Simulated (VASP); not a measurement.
# Si3Sb (Pm-3m) in VASP: a series of runs, part 2 of 2

VASP 6.6.1.

## 4. Relaxation of cell and atoms, PBE

Input file INCAR:

```
PREC     = Accurate       # precision mode
ENCUT    = 600            # plane-wave cutoff, eV
EDIFF    = 1E-6           # SCF threshold, eV
ISMEAR   = 0              # smearing method
SIGMA    = 0.1            # smearing width, eV
LREAL    = F              # projectors in reciprocal space
LASPH    = T              # aspherical terms in the spheres
NELM     = 100            # most SCF steps
ALGO     = Normal         # electronic algorithm
ISIF     = 3              # what is computed and relaxed
LWAVE    = F              # write WAVECAR
LCHARG   = F              # write CHGCAR
GGA      = PE             # functional
IBRION   = 2              # ionic algorithm
NSW      = 90             # ionic steps
EDIFFG   = -0.04          # ionic threshold
```

Input file KPOINTS:

```
Automatic mesh
0
Gamma
  4 4 4
```

Input file POSCAR:

```
Si3Sb
1.0
    4.1387528297      0.0000000000      0.0000000000
    0.0000000000      4.1387528297      0.0000000000
    0.0000000000      0.0000000000      4.1387528297
Si Sb
3 1
Direct
    0.0000000000      0.5000000000      0.5000000000
    0.5000000000      0.0000000000      0.5000000000
    0.5000000000      0.5000000000      0.0000000000
    0.0000000000      0.0000000000      0.0000000000
```

Potentials or basis: VASP PAW PBE potentials, release 64 (Si, Sb).

Started as:

```
cat potpaw_PBE.64/Si/POTCAR potpaw_PBE.64/Sb/POTCAR > POTCAR
mpirun -np 1 vasp_std > vasp.out
```

OUTCAR:

```text
PREC = Accurate
   ENCUT = 600
   EDIFF = 1E-6
   ISMEAR = 0
   LREAL = F
   LASPH = T
   NELM = 100
   ISIF = 3
   GGA = PE
   IBRION = 2
   NSW = 90
   EDIFFG = -0.04

 ion  position               nearest neighbor table
   1  0.000  0.500  0.500-   2 2.93   3 2.93   4 2.93   3 2.93   4 2.93   2 2.93   4 2.93   4 2.93
                             2 2.93   3 2.93   3 2.93   2 2.93
   2  0.500  0.000  0.500-   1 2.93   3 2.93   4 2.93   3 2.93   4 2.93   1 2.93   3 2.93   3 2.93
                             1 2.93   4 2.93   4 2.93   1 2.93
   3  0.500  0.500  0.000-   1 2.93   2 2.93   4 2.93   1 2.93   2 2.93   2 2.93   4 2.93   2 2.93
                             1 2.93   4 2.93   1 2.93   4 2.93
   4  0.000  0.000  0.000-   1 2.93   2 2.93   3 2.93   1 2.93   2 2.93   1 2.93   3 2.93   1 2.93
                             2 2.93   3 2.93   2 2.93   3 2.93

[... 182 lines left out ...]
  Total        2.2960487      2.2960487      2.2960487      0.0000000     -0.0000000     -0.0000000
  in kB       51.8899445     51.8899445     51.8899445      0.0000000     -0.0000000     -0.0000000
  external PRESSURE =      51.8899445 kB  Pullay stress =       0.0000000 kB
[... 63 lines left out ...]
--------------------------------------- Ionic step        3  -------------------------------------------

 number of electron      17.0000001 magnetization

 Free energy of the ion-electron system (eV)
  ---------------------------------------------------
  ext. energy  EPLUGINS =         0.00000000
  ---------------------------------------------------
  free energy    TOTEN  =       -17.62785758 eV

  energy without entropy =      -17.60319888  energy(sigma->0) =      -17.61552823

 E-fermi :   8.9310     XC(G=0): -10.6074

 val. band max:        8.8730457892   @ k =   0.2500   0.2500   0.0000
 cond. band min:       8.9334100797   @ k =   0.2500   0.0000   0.0000
 fundamental gap:      0.0603642905
 Fermi energy:         8.9310043846

 k-point     1 :       0.0000    0.0000    0.0000
  band No.  band energies     occupation
      1      -4.6413      2.00000
      2       2.8811      2.00000
      3       3.8633      2.00000
      4       3.8633      2.00000
      5       3.8633      2.00000
      6       3.8945      2.00000
      7       3.8945      2.00000
      8      10.6907      0.00000
      9      10.6907      0.00000
     10      10.6907      0.00000
     11      10.9765      0.00000
     12      10.9765      0.00000
[... 164 lines left out ...]
  FREE ENERGIE OF THE ION-ELECTRON SYSTEM (eV)
  ---------------------------------------------------
  free  energy   TOTEN  =       -17.6278575845 eV

  energy  without entropy=      -17.6031988779  energy(sigma->0) =      -17.61552823

 reached required accuracy - stopping structural energy minimisation
```

OSZICAR:

```text
N       E                     dE             d eps       ncg     rms          rms(c)
DAV:   1     0.500221601254E+02    0.50022E+02   -0.67270E+03   240   0.125E+03
DAV:   2    -0.138315733390E+02   -0.63854E+02   -0.60039E+02   296   0.168E+02
DAV:   3    -0.175819940383E+02   -0.37504E+01   -0.35327E+01   300   0.372E+01
[... 22 lines left out ...]
DAV:   2    -0.176301876650E+02    0.43580E-02   -0.53504E-03   248   0.543E-01    0.267E-01
DAV:   3    -0.176279269763E+02    0.22607E-02   -0.40438E-03   240   0.359E-01    0.699E-02
DAV:   4    -0.176278723555E+02    0.54621E-04   -0.18267E-04   248   0.945E-02    0.491E-02
DAV:   5    -0.176278584980E+02    0.13857E-04   -0.27775E-05   264   0.328E-02    0.293E-02
DAV:   6    -0.176278575845E+02    0.91350E-06   -0.30597E-06   256   0.103E-02
   3 F= -.17627858E+02 E0= -.17615528E+02  d E =-.655187E-01
```

CONTCAR:

```text
Si3Sb
   1.00000000000000
     4.2198898625592678   -0.0000000000000000   -0.0000000000000000
     0.0000000000000000    4.2198898625592678   -0.0000000000000000
    -0.0000000000000000   -0.0000000000000000    4.2198898625592678
  Si              Sb
     3     1
Direct
     0.0000000000000000    0.5000000000000000    0.5000000000000000
     0.5000000000000000    0.0000000000000000    0.5000000000000000
     0.5000000000000000    0.5000000000000000    0.0000000000000000
     0.0000000000000000    0.0000000000000000    0.0000000000000000

  0.00000000E+00  0.00000000E+00  0.00000000E+00
  0.00000000E+00  0.00000000E+00  0.00000000E+00
  0.00000000E+00  0.00000000E+00  0.00000000E+00
  0.00000000E+00  0.00000000E+00  0.00000000E+00
```

Wall time 18 s (1 thread of Intel Xeon Platinum 8488C (Sapphire Rapids), shared host); peak memory 0.21 GiB.

What came out:

* Free energy: -17.6279 eV
* Relaxed volume: 18.79 Å³/atom
* Relaxed cell: a = 4.220 Å, b = 4.220 Å, c = 4.220 Å, α = 90.00°, β = 90.00°, γ = 90.00°
* Space group after relaxing (to 0.05 Å): Pm-3m (No. 221)
* Energy gained by relaxing: 16.4 meV/atom
* Ionic steps: 3
* Pressure after relaxing: 0.0 GPa

The path:
```
step  energy change (eV)  largest force (eV/Å)  pressure (GPa)  volume (Å³)
   1              0.0000                0.0000            5.19        70.89
   2             -0.0554                0.0000           -1.75        76.95
   3             -0.0655                0.0000            0.01        75.15
```

Final structure:
```
Si Sb
1.0
     4.21989    0.00000    0.00000
     0.00000    4.21989    0.00000
     0.00000    0.00000    4.21989
Si Sb
3 1
Direct
  0.00000 0.50000 0.50000
  0.50000 0.00000 0.50000
  0.50000 0.50000 0.00000
  0.00000 0.00000 0.00000
```

Levels at points of the mesh, in eV from the Fermi level:
```tsv
k point	band 4	band 5	band 6	band 7	band 8	band 9	band 10	band 11	band 12
(0.00, 0.00, 0.00)	-5.07	-5.07	-5.04	-5.04	1.76	1.76	1.76	2.05	2.05
(0.50, 0.00, 0.00)	-4.22	-3.34	-3.34	-2.63	-2.63	-1.42	-1.27	3.56	3.71
(0.50, 0.50, 0.00)	-8.63	-1.56	-1.16	-1.16	-1.10	-0.79	-0.79	-0.70	-0.65
(0.50, 0.50, 0.50)	-7.39	-6.52	-6.52	-6.52	-5.66	5.72	5.72	5.72	6.21
```

Caveat: the k points lie up to 0.37 Å⁻¹ apart in the final cell; the bands computed are all filled at some k points, so no gap is given; spin-orbit coupling is left out, which moves the levels of the heavy elements.

## 5. Single point, PBE

This run uses another cell than the first one, of 18.64 Å³/atom, 1.052 times its volume.

Input file INCAR:

```
SYSTEM = Si3Sb
  PREC = Accurate
  ENCUT = 520
  EDIFF = 1E-7
  ISMEAR = 0
  SIGMA = 0.1
  LREAL = .False.
  LASPH = .True.
  NELM = 80
  ALGO = Normal
  ISIF = 2
  LWAVE = .False.
  LCHARG = .False.
  GGA = PE
  NBANDS = 16
```

Input file KPOINTS:

```
regular mesh
0
Gamma
  12 12 12
  0 0 0
```

Input file POSCAR:

```
Si3Sb
1.0
    4.2087691456      0.0000000000      0.0000000000
    0.0000000000      4.2087691456      0.0000000000
    0.0000000000      0.0000000000      4.2087691456
Si Sb
3 1
Direct
    0.0000000000      0.5000000000      0.5000000000
    0.5000000000      0.0000000000      0.5000000000
    0.5000000000      0.5000000000      0.0000000000
    0.0000000000      0.0000000000      0.0000000000
```

Started as:

```
cat potpaw_PBE.64/Si/POTCAR potpaw_PBE.64/Sb/POTCAR > POTCAR
mpirun -np 1 vasp_std > vasp.out
```

Wall time 37 s (1 thread of Intel Xeon Platinum 8488C (Sapphire Rapids), shared host); peak memory 0.23 GiB.

Results (log left out):

```yaml
Free_energy: -17.6906 eV
Pressure: 0.0 GPa
```

Levels at points of the mesh, in eV from the Fermi level:
```
           k point  band 4  band 5  band 6  band 7  band 8  band 9  band 10  band 11  band 12  band 13
(0.00, 0.00, 0.00)   -4.98   -4.98   -4.91   -4.91    1.90    1.90     1.90     2.18     2.18     2.18
(0.50, 0.00, 0.00)   -4.08   -3.24   -3.24   -2.54   -2.54   -1.33    -1.16     3.73     3.87     3.87
(0.50, 0.50, 0.00)   -8.56   -1.43   -1.02   -1.02   -0.96   -0.68    -0.68    -0.62    -0.54     5.58
(0.50, 0.50, 0.50)   -7.29   -6.44   -6.44   -6.44   -5.62    5.89     5.89     5.89     6.36     6.36
```

Caveat: spin-orbit coupling is left out, which moves the levels of the heavy elements.

## 6. Relaxation of cell and atoms, PBE

This run uses another cell than the first one, of 18.79 Å³/atom, 1.060 times its volume.

Input file INCAR:

```
SYSTEM = Si3Sb
  PREC = Accurate
  ENCUT = 600
  EDIFF = 1E-6
  ISMEAR = 0
  SIGMA = 0.1
  LREAL = .False.
  LASPH = .True.
  NELM = 100
  ALGO = Normal
  ISIF = 3
  LWAVE = .False.
  LCHARG = .False.
  GGA = PE
  IBRION = 2
  NSW = 100
  EDIFFG = -0.01
```

KPOINTS is that of step 5.

Input file POSCAR:

```
Si3Sb
1.0
    4.2200083273      0.0000000000      0.0000000000
    0.0000000000      4.2200083273      0.0000000000
    0.0000000000      0.0000000000      4.2200083273
Si Sb
3 1
Direct
    0.0000000000      0.5000000000      0.5000000000
    0.5000000000      0.0000000000      0.5000000000
    0.5000000000      0.5000000000      0.0000000000
    0.0000000000      0.0000000000      0.0000000000
```

Potentials or basis: VASP PAW PBE potentials, release 64 (Si, Sb).

Started as:

```
cat potpaw_PBE.64/Si/POTCAR potpaw_PBE.64/Sb/POTCAR > POTCAR
mpirun -np 1 vasp_std > vasp.out
```

It took 59 s on 1 thread of Intel Xeon Platinum 8488C (Sapphire Rapids), shared host; peak memory 0.27 GiB.

The run converged. Its results:

```yaml
Free_energy: -17.6908 eV
Relaxed_volume: 18.62 Å³/atom
Relaxed_cell: a = 4.207 Å, b = 4.207 Å, c = 4.207 Å, α = 90.00°, β = 90.00°, γ = 90.00°
Space_group_after_relaxing_to_0.05_Å: Pm-3m (No. 221)
Energy_gained_by_relaxing: 0.2 meV/atom
Ionic_steps: 2
Pressure_after_relaxing: 0.1 GPa
```

Step by step:
| step | energy change (eV) | largest force (eV/Å) | pressure (GPa) | volume (Å³) |
| --- | --- | --- | --- | --- |
| 1 | 0.0000 | 0.0000 | -0.54 | 75.15 |
| 2 | -0.0010 | 0.0000 | 0.08 | 74.47 |

Final structure:
```
Si Sb
1.0
     4.20720    0.00000    0.00000
     0.00000    4.20720    0.00000
     0.00000    0.00000    4.20720
Si Sb
3 1
Direct
  0.00000 0.50000 0.50000
  0.50000 0.00000 0.50000
  0.50000 0.50000 0.00000
  0.00000 0.00000 0.00000
```

Levels at points of the mesh, in eV from the Fermi level:
| k point | band 4 | band 5 | band 6 | band 7 | band 8 | band 9 | band 10 | band 11 | band 12 |
| --- | --- | --- | --- | --- | --- | --- | --- | --- | --- |
| (0.00, 0.00, 0.00) | -4.99 | -4.99 | -4.91 | -4.91 | 1.90 | 1.90 | 1.90 | 2.18 | 2.18 |
| (0.50, 0.00, 0.00) | -4.08 | -3.24 | -3.24 | -2.54 | -2.54 | -1.34 | -1.16 | 3.74 | 3.88 |
| (0.50, 0.50, 0.00) | -8.57 | -1.43 | -1.02 | -1.02 | -0.96 | -0.68 | -0.68 | -0.63 | -0.54 |
| (0.50, 0.50, 0.50) | -7.29 | -6.44 | -6.44 | -6.44 | -5.62 | 5.90 | 5.90 | 5.90 | 6.37 |

Caveat: the bands computed are all filled at some k points, so no gap is given; spin-orbit coupling is left out, which moves the levels of the heavy elements.

## 7. Summary

| task | cell | k mesh | cutoff (eV) | gap on the mesh (eV) | pressure (GPa) | relaxed volume (Å³/atom) |
| --- | --- | --- | --- | --- | --- | --- |
| single point | a = 4.139 Å, 4 atoms | 4 × 4 × 4 | 520 | none | 5.2 | - |
| single point | a = 4.220 Å, 4 atoms | 4 × 4 × 4 | 520 | none | 0.0 | - |
| relaxation of cell and atoms | relaxed from a = 4.139 Å, 4 atoms | 4 × 4 × 4 | 600 | - | 0.0 | 18.79 |
| single point | a = 4.209 Å, 4 atoms | 12 × 12 × 12 | 520 | none | 0.0 | - |
| relaxation of cell and atoms | relaxed from a = 4.220 Å, 4 atoms | 12 × 12 × 12 | 600 | - | 0.1 | 18.62 |

Alike in all rows: level PBE; potentials or basis VASP PAW PBE potentials, release 64 (Si, Sb); no spin polarisation; smearing gaussian 0.1 eV.

Caveats: some runs use coarse meshes; spin-orbit coupling is left out, which moves the levels of the heavy elements; the bands computed are all filled at some k points, so no gap is given (some runs).

Total energies depend on the potentials used, so only differences within one code and one set of settings carry meaning.

A second look at the settings:

The output of one of the VASP runs behind these results (Si3Sb, PBE, 4×4×4 mesh) holds a warning:

```
Your highest band is occupied at some k-points! Unless you are
performing a calculation for an insulator or semiconductor, without
unoccupied bands, you have included TOO FEW BANDS!! Please increase
the parameter NBANDS in file INCAR to ensure that the highest band
is unoccupied at all k-points. It is always recommended to include
a few unoccupied bands to accelerate the convergence of
molecular-dynamics runs (even for insulators or semiconductors),
since the presence of unoccupied bands improves wavefunction
prediction and helps to suppress 'band-crossings'.
```

With 12 bands the highest one wasn't always empty. A run without an empty band can't tell whether further states should be occupied, and if they should, its results are off.

So the calculation was run again with this line in the INCAR, all else as before:

```
NBANDS = 18
```

The warning no longer appears.

|  | first run | second run |
| --- | --- | --- |
| energy per atom, σ → 0 (eV) | -4.4039 | -4.4039 |
| relaxed volume per atom (Å³) | 18.79 | 18.79 |
| relaxed length of the first cell vector (Å) | 4.220 | 4.220 |

Here the values hardly move, which could only be known by checking.

Both runs used VASP 6.6.1, the later one in a build with local bug fixes. The second took 32 s on one core of an Intel Xeon Platinum 8375C, on a shared host.
